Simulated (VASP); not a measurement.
# BaF2 (Frankdicksonite): what each functional gives for the gap, part 2 of 3

How does the band gap of BaF2 (Frankdicksonite) depend on the functional? The starting structure is a measured crystal structure from the Crystallography Open Database. Cell and atoms stay as given. Meshes and data sets differ where the inputs say so.

VASP 6.6.1.

Results so far: LDA 6.389 eV; PBE 6.762 eV; r2SCAN 7.329 eV.

## (5) Bands with TB-mBJ

Level of this step: TB-mBJ; plane waves and PAW (Ba_sv, F) (VASP).

TB-mBJ is a local potential fitted to gaps: it costs far less than a hybrid but gives no energy. Its energies, forces and stress mean nothing.

INCAR reads:

```
SYSTEM = BaF2
PREC = Accurate
ENCUT = 460
EDIFF = 1E-06
NELM = 150
ISMEAR = 0
SIGMA = 0.03
LREAL = .FALSE.
ALGO = Normal
METAGGA = MBJ
LASPH = .TRUE.
NBANDS = 25
LORBIT = 11
LWAVE = .FALSE.
LCHARG = .FALSE.
KPAR = 4
```

POSCAR reads:

```
BaF2
1.0
    0.0000000000      3.1000500000      3.1000500000
    3.1000500000      0.0000000000      3.1000500000
    3.1000500000      3.1000500000      0.0000000000
Ba F
1 2
Direct
    0.0000000000      0.0000000000      0.0000000000
    0.7500000000      0.7500000000      0.7500000000
    0.2500000000      0.2500000000      0.2500000000
```

KPOINTS reads:

```
Automatic mesh
0
Gamma
6 6 6
0 0 0
```

KPOINTS_OPT reads:

```
Line mode
10
Line-mode
Reciprocal
  0.00000000   0.00000000   0.00000000 GAMMA
  0.50000000   0.00000000   0.50000000 X

  0.50000000   0.00000000   0.50000000 X
  0.50000000   0.25000000   0.75000000 W

  0.50000000   0.25000000   0.75000000 W
  0.37500000   0.37500000   0.75000000 K

  0.37500000   0.37500000   0.75000000 K
  0.00000000   0.00000000   0.00000000 GAMMA

  0.00000000   0.00000000   0.00000000 GAMMA
  0.50000000   0.50000000   0.50000000 L

  0.50000000   0.50000000   0.50000000 L
  0.62500000   0.25000000   0.62500000 U

  0.62500000   0.25000000   0.62500000 U
  0.50000000   0.25000000   0.75000000 W

  0.50000000   0.25000000   0.75000000 W
  0.50000000   0.50000000   0.50000000 L

  0.50000000   0.50000000   0.50000000 L
  0.37500000   0.37500000   0.75000000 K

  0.62500000   0.25000000   0.62500000 U
  0.50000000   0.00000000   0.50000000 X
```

Potentials, in the order of the species: Ba_sv and F (PBE family, release 64).

Launch:

```sh
mpirun -np 4 vasp_std
```

Output:

```text
[banner, memory and clock lines left out]
running    4 mpi-ranks, on    1 nodes
[...]
[... a notice as in an earlier step ...]

 LDA part: xc-table for (None), standard interpolation
 POSCAR, INCAR and KPOINTS ok, starting setup
[...]
entering main loop
       N       E                     dE             d eps       ncg     rms          rms(c)
DAV:   1     0.552532315695E+03    0.55253E+03   -0.11890E+04   800   0.820E+02
DAV:   2     0.413154557490E+03   -0.13938E+03   -0.13281E+03   998   0.212E+02
DAV:   3     0.406780151249E+03   -0.63744E+01   -0.63351E+01  1019   0.414E+01
DAV:   4     0.406708560380E+03   -0.71591E-01   -0.71572E-01   910   0.426E+00
[...]
DAV:   8     0.408976118785E+03    0.22104E+01   -0.28060E+00   823   0.111E+01    0.253E+00
DAV:   9     0.403100676509E+03   -0.58754E+01   -0.32297E+01   800   0.411E+01    0.506E+00
DAV:  10     0.408400645159E+03    0.53000E+01   -0.36427E+01   816   0.432E+01    0.115E+00
[... 130 further cycles ...]
[...]
|     density mixing parameters otherwise.                                    |
|                                                                             |

   1 F= 0.41294454E+03 E0= 0.41294454E+03  d E =-.203578E-28
 Start KPOINTS_OPT (optional k-point list driver)
k-point batch [1-16\100]
       N       E                     dE             ncg
DAV:   1    -0.574541329399E+02   -0.87730E+04      800
DAV:   2    -0.239316567746E+04   -0.23357E+04     1028
DAV:   3    -0.249722741588E+04   -0.10406E+03     1011
DAV:   4    -0.249826090062E+04   -0.10335E+01      981
DAV:   5    -0.249827129774E+04   -0.10397E-01      974
DAV:   6    -0.249827142189E+04   -0.12415E-03     1040
DAV:   7    -0.249827142359E+04   -0.17017E-05      885
DAV:   8    -0.249827142363E+04   -0.36615E-07      768
[...]
k-point batch [97-100\100]
       N       E                     dE             ncg
DAV:   1     0.875072894536E+04   -0.29982E+04      200
DAV:   2     0.816714302034E+04   -0.58359E+03      252
DAV:   3     0.814097772011E+04   -0.26165E+02      271
DAV:   4     0.814080917884E+04   -0.16854E+00      255
DAV:   5     0.814080800880E+04   -0.11700E-02      248
DAV:   6     0.814080799696E+04   -0.11835E-04      263
DAV:   7     0.814080799681E+04   -0.15825E-06      200
```

Wall time 2.4 min (4 MPI ranks of Intel Xeon Platinum 8488C (Sapphire Rapids), shared host); peak memory 0.81 GiB.

OUTCAR, selected parts (step 5):

```text
  Total       -7.7764002     -7.7764002     -7.7764002      0.0000000      0.0000000      0.0000000
  in kB     -209.0995490   -209.0995490   -209.0995490      0.0000000      0.0000000      0.0000000
  external PRESSURE =    -209.0995490 kB  Pullay stress =       0.0000000 kB

 POSITION                                       TOTAL-FORCE (eV/Angst)
 -----------------------------------------------------------------------------------
      0.00000      0.00000      0.00000         0.000000      0.000000     -0.000000
      4.65008      4.65008      4.65008         0.000000      0.000000     -0.000000
      1.55002      1.55002      1.55002        -0.000000     -0.000000      0.000000
 -----------------------------------------------------------------------------------
    total drift:                               -0.000000     -0.000000      0.000000

  FREE ENERGIE OF THE ION-ELECTRON SYSTEM (eV)
  ---------------------------------------------------
  free  energy   TOTEN  =       412.9445445741 eV

  energy  without entropy=      412.9445445741  energy(sigma->0) =      412.94454457

[... 2 parts as in an earlier step ...]

[... 1 further part left out ...]
[key lines of the parts left out:]
E-fermi :   1.8833
```

The log as kept lacks single lines of electronic cycles.

The electronic loop didn't reach EDIFF within its 150 cycles (NELM).

## (6) Bands with LDA + spin-orbit coupling

Spin-orbit coupling is switched on in this step.

INCAR reads:

```
SYSTEM = BaF2
PREC = Accurate
ENCUT = 460
EDIFF = 1E-06
NELM = 100
ISMEAR = 0
SIGMA = 0.03
LREAL = .FALSE.
ALGO = Normal
GGA = CA
LNONCOLLINEAR = .TRUE.
MAGMOM = 0 0 0 0 0 0 0 0 0
NBANDS = 36
GGA_COMPAT = .FALSE.
LASPH = .TRUE.
LSORBIT = .TRUE.
LORBIT = 11
LWAVE = .FALSE.
LCHARG = .FALSE.
KPAR = 4
```

POSCAR is that of step 5.

KPOINTS is that of step 5.

KPOINTS_OPT is that of step 5.

PAW data sets: Ba_sv and F (LDA family, release 64).

Launch:

```sh
mpirun -np 4 vasp_ncl
```

Output:

```text
[... set-up lines as in an earlier step ...]
 entering main loop
       N       E                     dE             d eps       ncg     rms          rms(c)
DAV:   1     0.149753033811E+03    0.14975E+03   -0.11643E+04  1152   0.113E+03
DAV:   2    -0.104798832689E+02   -0.16023E+03   -0.15214E+03  1528   0.272E+02
DAV:   3    -0.202055250601E+02   -0.97256E+01   -0.96559E+01  1476   0.660E+01
DAV:   4    -0.205258358598E+02   -0.32031E+00   -0.32011E+00  1612   0.960E+00
[...]
DAV:  12    -0.188035075856E+02   -0.36778E-05   -0.36141E-05  1340   0.476E-02    0.169E-02
DAV:  13    -0.188035065186E+02    0.10670E-05   -0.15285E-05  1256   0.285E-02    0.179E-03
DAV:  14    -0.188035065395E+02   -0.20943E-07   -0.86360E-07   956   0.717E-03
   1 F= -.18803507E+02 E0= -.18803507E+02  d E =-.315351E-11  mag=    -0.0000    -0.0000    -0.0000
 Start KPOINTS_OPT (optional k-point list driver)
k-point batch [1-16\100]
       N       E                     dE             ncg
DAV:   1    -0.111025423217E+04   -0.85925E+04     1152
DAV:   2    -0.360060357959E+04   -0.24903E+04     1564
DAV:   3    -0.374867871680E+04   -0.14808E+03     1456
DAV:   4    -0.375339726804E+04   -0.47186E+01     1648
DAV:   5    -0.375343658632E+04   -0.39318E-01     1440
DAV:   6    -0.375343729091E+04   -0.70458E-03     1728
DAV:   7    -0.375343729410E+04   -0.31912E-05     1316
DAV:   8    -0.375343729412E+04   -0.26981E-07      972
[...]
k-point batch [97-100\100]
       N       E                     dE             ncg
DAV:   1     0.823911184039E+04   -0.31883E+04      288
DAV:   2     0.761606793163E+04   -0.62304E+03      400
DAV:   3     0.757969146688E+04   -0.36376E+02      376
DAV:   4     0.757871691710E+04   -0.97455E+00      448
DAV:   5     0.757870989190E+04   -0.70252E-02      352
DAV:   6     0.757870969180E+04   -0.20010E-03      456
DAV:   7     0.757870969104E+04   -0.75727E-06      340
```

It took 75 s on 4 MPI ranks; peak memory 1.2 GiB; 5 min of CPU time.

Parts of OUTCAR (step 6):

```text
  Total       -1.6431875     -1.6431875     -1.6431875     -0.0000000      0.0000000      0.0000000
  in kB      -44.1836516    -44.1836516    -44.1836516     -0.0000000      0.0000000      0.0000000
  external PRESSURE =     -44.1836516 kB  Pullay stress =       0.0000000 kB

 POSITION                                       TOTAL-FORCE (eV/Angst)
 -----------------------------------------------------------------------------------
      0.00000      0.00000      0.00000         0.000000     -0.000000      0.000000
      4.65008      4.65008      4.65008         0.000000      0.000000      0.000000
      1.55002      1.55002      1.55002        -0.000000     -0.000000     -0.000000
 -----------------------------------------------------------------------------------
    total drift:                               -0.000000     -0.000000     -0.000000

  FREE ENERGIE OF THE ION-ELECTRON SYSTEM (eV)
  ---------------------------------------------------
  free  energy   TOTEN  =       -18.8035065395 eV
[... 25 lines left out ...]
    2       -0.000   0.000   0.000   0.000
    3       -0.000   0.000   0.000   0.000
--------------------------------------------------
tot         -0.000   0.000   0.000   0.000

[... 1 part as in an earlier step ...]

[... 2 further parts left out ...]
[key lines of the parts left out:]
E-fermi :  -2.3316
```

LDA + spin-orbit coupling gives a least gap of 6.371 eV, and a least direct gap of 6.430 eV. The least gap is -0.018 eV from that of LDA.

## (7) Bands with r2SCAN + spin-orbit coupling

INCAR, as its differences from that of step 6:

```diff
@@ -9,3 +9,4 @@
 ALGO = Normal
-GGA = CA
+METAGGA = R2SCAN
+LASPH = .TRUE.
 LNONCOLLINEAR = .TRUE.
@@ -14,3 +15,2 @@
 GGA_COMPAT = .FALSE.
-LASPH = .TRUE.
 LSORBIT = .TRUE.
```

POSCAR is that of step 6.

KPOINTS is that of step 6.

KPOINTS_OPT is that of step 6.

PAW data sets: Ba_sv and F (PBE family, release 64).

Launch:

```sh
mpirun -np 4 vasp_ncl
```

Output:

```text
[... set-up lines as in an earlier step ...]
 entering main loop
       N       E                     dE             d eps       ncg     rms          rms(c)
DAV:   1     0.124124424419E+03    0.12412E+03   -0.11935E+04  1152   0.116E+03
DAV:   2    -0.449775163194E+02   -0.16910E+03   -0.16055E+03  1596   0.283E+02
DAV:   3    -0.541964825624E+02   -0.92190E+01   -0.91494E+01  1496   0.653E+01
DAV:   4    -0.543926617976E+02   -0.19618E+00   -0.19597E+00  1568   0.839E+00
[...]
DAV:  14    -0.452500218217E+02    0.27401E-04   -0.21255E-04  1220   0.113E-01    0.185E-02
DAV:  15    -0.452500198737E+02    0.19480E-05   -0.16735E-05  1324   0.290E-02    0.273E-03
DAV:  16    -0.452500197800E+02    0.93712E-07   -0.59509E-07   872   0.510E-03
   1 F= -.45250020E+02 E0= -.45250020E+02  d E =-.112685E-12  mag=    -0.0000     0.0000     0.0000
 Start KPOINTS_OPT (optional k-point list driver)
k-point batch [1-16\100]
       N       E                     dE             ncg
DAV:   1    -0.114626605521E+04   -0.86285E+04     1152
DAV:   2    -0.377558792020E+04   -0.26293E+04     1512
DAV:   3    -0.393075872781E+04   -0.15517E+03     1448
DAV:   4    -0.393504903515E+04   -0.42903E+01     1596
DAV:   5    -0.393508621443E+04   -0.37179E-01     1408
DAV:   6    -0.393508673102E+04   -0.51659E-03     1676
DAV:   7    -0.393508673442E+04   -0.33927E-05     1240
DAV:   8    -0.393508673453E+04   -0.11155E-06      956
[...]
k-point batch [97-100\100]
       N       E                     dE             ncg
DAV:   1     0.822903013336E+04   -0.31984E+04      288
DAV:   2     0.757150976176E+04   -0.65752E+03      392
DAV:   3     0.753406599954E+04   -0.37444E+02      376
DAV:   4     0.753319092261E+04   -0.87508E+00      440
DAV:   5     0.753318604015E+04   -0.48825E-02      352
DAV:   6     0.753318592884E+04   -0.11131E-03      448
DAV:   7     0.753318592852E+04   -0.32424E-06      320
```

Elapsed: 4.2 min, on 4 MPI ranks; peak memory 1.5 GiB.

Parts of OUTCAR (step 7):

```text
  Total       -0.0508237     -0.0508237     -0.0508237      0.0000000     -0.0000000      0.0000000
  in kB       -1.3665991     -1.3665991     -1.3665991      0.0000000     -0.0000000      0.0000000
  external PRESSURE =      -1.3665991 kB  Pullay stress =       0.0000000 kB

 POSITION                                       TOTAL-FORCE (eV/Angst)
 -----------------------------------------------------------------------------------
      0.00000      0.00000      0.00000        -0.000000     -0.000000     -0.000000
      4.65008      4.65008      4.65008        -0.000000     -0.000000     -0.000000
      1.55002      1.55002      1.55002         0.000000      0.000000      0.000000
 -----------------------------------------------------------------------------------
    total drift:                               -0.000000     -0.000000     -0.000000

  FREE ENERGIE OF THE ION-ELECTRON SYSTEM (eV)
  ---------------------------------------------------
  free  energy   TOTEN  =       -45.2500197800 eV

  energy  without entropy=      -45.2500197800  energy(sigma->0) =      -45.25001978

 magnetization (x)
# of ion       s       p       d       tot
------------------------------------------
    1        0.000   0.000  -0.000  -0.000
    2       -0.000  -0.000   0.000  -0.000
    3        0.000   0.000   0.000   0.000
--------------------------------------------------
tot          0.000  -0.000  -0.000  -0.000

 magnetization (y)
# of ion       s       p       d       tot
------------------------------------------
    1        0.000   0.000   0.000   0.000
    2        0.000   0.000   0.000   0.000
    3        0.000   0.000   0.000   0.000
--------------------------------------------------
tot          0.000   0.000   0.000   0.000

 magnetization (z)
# of ion       s       p       d       tot
------------------------------------------
    1       -0.000   0.000   0.000  -0.000
    2        0.000   0.000   0.000   0.000
    3        0.000   0.000   0.000   0.000
--------------------------------------------------
tot          0.000   0.000   0.000   0.000

[... 2 parts as in an earlier step ...]

[... 1 further part left out ...]
[key lines of the parts left out:]
E-fermi :  -2.4465
```

r2SCAN + spin-orbit coupling gives a least gap of 7.311 eV, and a least direct gap of 7.367 eV. The least gap is -0.018 eV from that of r2SCAN.

## (8) Bands with TB-mBJ + spin-orbit coupling

INCAR, as its differences from that of step 7:

```diff
@@ -4,3 +4,3 @@
 EDIFF = 1E-06
-NELM = 100
+NELM = 150
 ISMEAR = 0
@@ -9,3 +9,3 @@
 ALGO = Normal
-METAGGA = R2SCAN
+METAGGA = MBJ
 LASPH = .TRUE.
```

POSCAR is that of step 7.

KPOINTS is that of step 7.

KPOINTS_OPT is that of step 7.

Launch:

```sh
mpirun -np 4 vasp_ncl
```

Output:

```text
[... set-up lines as in an earlier step ...]
 entering main loop
       N       E                     dE             d eps       ncg     rms          rms(c)
DAV:   1     0.582138281058E+03    0.58214E+03   -0.11639E+04  1152   0.113E+03
DAV:   2     0.417132679617E+03   -0.16501E+03   -0.15734E+03  1552   0.275E+02
DAV:   3     0.406815060922E+03   -0.10318E+02   -0.10236E+02  1476   0.679E+01
DAV:   4     0.406510653109E+03   -0.30441E+00   -0.30405E+00  1644   0.943E+00
[...]
DAV:   8     0.408797576481E+03    0.22236E+01   -0.32315E+00  1216   0.160E+01    0.261E+00
DAV:   9     0.402613878652E+03   -0.61837E+01   -0.42533E+01  1176   0.592E+01    0.512E+00
DAV:  10     0.408042124869E+03    0.54282E+01   -0.46301E+01  1152   0.624E+01    0.176E+00
[... 130 further cycles ...]
DAV: 141     0.283869306880E+03   -0.13676E+03   -0.12110E+03  1560   0.351E+02    0.186E+01
DAV: 142     0.410516432675E+03    0.12665E+03   -0.93851E+02  1152   0.210E+02    0.986E+00
DAV: 143     0.418865065307E+03    0.83486E+01   -0.30054E+02  1216   0.136E+02    0.419E+00
[...]
DAV: 150     0.421029056299E+03    0.27049E+05   -0.73511E+03  1924   0.676E+02
 [... a notice as in an earlier step ...]

   1 F= 0.42102906E+03 E0= 0.42102988E+03  d E =-.165438E-02  mag=     0.0000    -0.0000    -0.0000
 Start KPOINTS_OPT (optional k-point list driver)
k-point batch [1-16\100]
       N       E                     dE             ncg
DAV:   1     0.591287328559E+04   -0.15693E+04     1160
DAV:   2     0.156607423050E+04   -0.43468E+04     1760
DAV:   3     0.118845266578E+04   -0.37762E+03     1760
DAV:   4     0.116509098861E+04   -0.23362E+02     1808
[...]
DAV:  13     0.116294796306E+04   -0.82376E-05     1208
DAV:  14     0.116294796102E+04   -0.20439E-05     1224
DAV:  15     0.116294796052E+04   -0.49978E-06     1160
[...]
k-point batch [97-100\100]
       N       E                     dE             ncg
DAV:   1     0.999481395307E+04   -0.14326E+04      288
DAV:   2     0.889038367592E+04   -0.11044E+04      448
DAV:   3     0.880065086480E+04   -0.89733E+02      424
DAV:   4     0.879517486547E+04   -0.54760E+01      464
[...]
DAV:   8     0.879480318403E+04   -0.55375E-04      440
DAV:   9     0.879480318151E+04   -0.25252E-05      368
DAV:  10     0.879480318146E+04   -0.46757E-07      288
```

Wall time 9.2 min (4 MPI ranks); peak memory 1.7 GiB.

OUTCAR, selected parts (step 8):

```text
  Total      383.0297660    383.0297660    383.0297660      0.0000000      0.0000000      0.0000000
  in kB    10299.2835833  10299.2835833  10299.2835833      0.0000000      0.0000000      0.0000000
  external PRESSURE =   10299.2835833 kB  Pullay stress =       0.0000000 kB

 POSITION                                       TOTAL-FORCE (eV/Angst)
 -----------------------------------------------------------------------------------
      0.00000      0.00000      0.00000        -0.000000     -0.000000     -0.000000
      4.65008      4.65008      4.65008         0.000000      0.000000      0.000000
      1.55002      1.55002      1.55002        -0.000000     -0.000000     -0.000000
 -----------------------------------------------------------------------------------
    total drift:                               -0.000000     -0.000000     -0.000000

  FREE ENERGIE OF THE ION-ELECTRON SYSTEM (eV)
  ---------------------------------------------------
  free  energy   TOTEN  =       421.0290562988 eV

  energy  without entropy=      421.0307106823  energy(sigma->0) =      421.02988349

 magnetization (x)
# of ion       s       p       d       tot
------------------------------------------
    1        0.000  -0.000  -0.000  -0.000
    2        0.000  -0.000   0.000  -0.000
    3        0.000   0.000   0.000   0.000
--------------------------------------------------
tot          0.000  -0.000  -0.000  -0.000

 magnetization (z)
# of ion       s       p       d       tot
------------------------------------------
    1        0.000   0.000   0.000   0.000
    2        0.000   0.000   0.000   0.000
    3        0.000   0.000   0.000   0.000
--------------------------------------------------
tot          0.000   0.000   0.000   0.000

[... 3 parts as in an earlier step ...]

[... 1 further part left out ...]
[key lines of the parts left out:]
E-fermi :  38.1685
```

The log as kept lacks single lines of electronic cycles.

The electronic loop didn't reach EDIFF within its 150 cycles (NELM).

## Going back to the run that failed

The band run in step 5 didn't reach self-consistency in the 150 steps that NELM allowed. Late in its longest cycle it stood at:

```text
DAV: 148     0.413416935991E+03    0.39783E+00   -0.23839E+00   832   0.982E+00    0.223E+00
DAV: 149     0.412785618264E+03   -0.63132E+00   -0.18929E+00   810   0.883E+00    0.261E+00
DAV: 150     0.412944544574E+03    0.15893E+00   -0.69209E-02   870   0.173E+00
```

VASP says so:

```text
 -----------------------------------------------------------------------------
|                                                                             |
|           W    W    AA    RRRRR   N    N  II  N    N   GGGG   !!!           |
|           W    W   A  A   R    R  NN   N  II  NN   N  G    G  !!!           |
|           W    W  A    A  R    R  N N  N  II  N N  N  G       !!!           |
|           W WW W  AAAAAA  RRRRR   N  N N  II  N  N N  G  GGG   !            |
|           WW  WW  A    A  R   R   N   NN  II  N   NN  G    G                |
|           W    W  A    A  R    R  N    N  II  N    N   GGGG   !!!           |
|                                                                             |
|     The electronic self-consistency was not achieved in the given           |
|     number of steps (NELM). The forces and other quantities evaluated       |
|     might not be reliable so examine the results carefully. If you find     |
|     spurious results, we suggest increasing NELM, if you were close to      |
|     convergence or switching to a different ALGO or adjusting the           |
|     density mixing parameters otherwise.                                    |
|                                                                             |
 -----------------------------------------------------------------------------
```

The new tries, beside the failed run:

| run | outcome | wall time |
| --- | --- | --- |
| first run | not converged after 150 cycles | 2.4 min |
| the same settings | not converged after 150 cycles | 2.8 min |
| gentler mixing of the density and more electronic steps | stopped with an error | 62 s |
| the data sets Ba_sv_GW + F_GW at 520 eV and more electronic steps | converged after 57 cycles | 97 s |

The first run was on 4 MPI ranks of Intel Xeon Platinum 8488C (Sapphire Rapids), shared host. The new runs used another build of VASP 6.6.1, on 4 MPI ranks of AMD EPYC (Zen 4) in a virtual machine, shared host. The input that worked differs from the first in these lines:

```diff
-ENCUT = 460
+ENCUT = 520
-NELM = 150
+NELM = 300
-NBANDS = 25
```

Started by `mpirun -np 4 vasp_std`, it ends with:

```text
DAV:  55     0.408817186892E+03    0.10534E-04   -0.33820E-10   304   0.453E-04    0.113E-04
DAV:  56     0.408817200981E+03    0.14089E-04   -0.28195E-10   296   0.351E-04    0.100E-04
DAV:  57     0.408817201931E+03    0.95001E-06   -0.19741E-10   304   0.370E-04
   1 F= 0.40881720E+03 E0= 0.40881720E+03  d E =-.540186E-12
```

Among its results: gap 9.664 eV. The run that converged has the data sets Ba_sv_GW and F_GW in place of Ba_sv and F. Gentler mixing on the first data sets didn't help. The new run's energies have another zero than those of runs on the first data sets.

Other runs above failed in the same way:

| run | what worked | outcome | wall time, on various hosts |
| --- | --- | --- | --- |
| TB-mBJ with spin-orbit coupling band run (step 8) | the data sets Ba_sv_GW + F_GW at 520 eV and more electronic steps | converged after 65 cycles; gap 9.632 eV | 9.2 min (4 ranks) → 3.3 min (8 ranks) |

(Continued in part 3 of 3.)

[Lines on the potential files, build, host, timing and source positions are cut from VASP's logs without a mark.]

[Logs are printed without paths, hosts, clocks, repeated set-up lines and the standing remarks that a program may print on its own settings, such as how far it seeks lower states.]

[Hosts, paths, dates, database ids (printed as entryN), source tags and the programs' standing remarks are cut or masked in the printed files.]
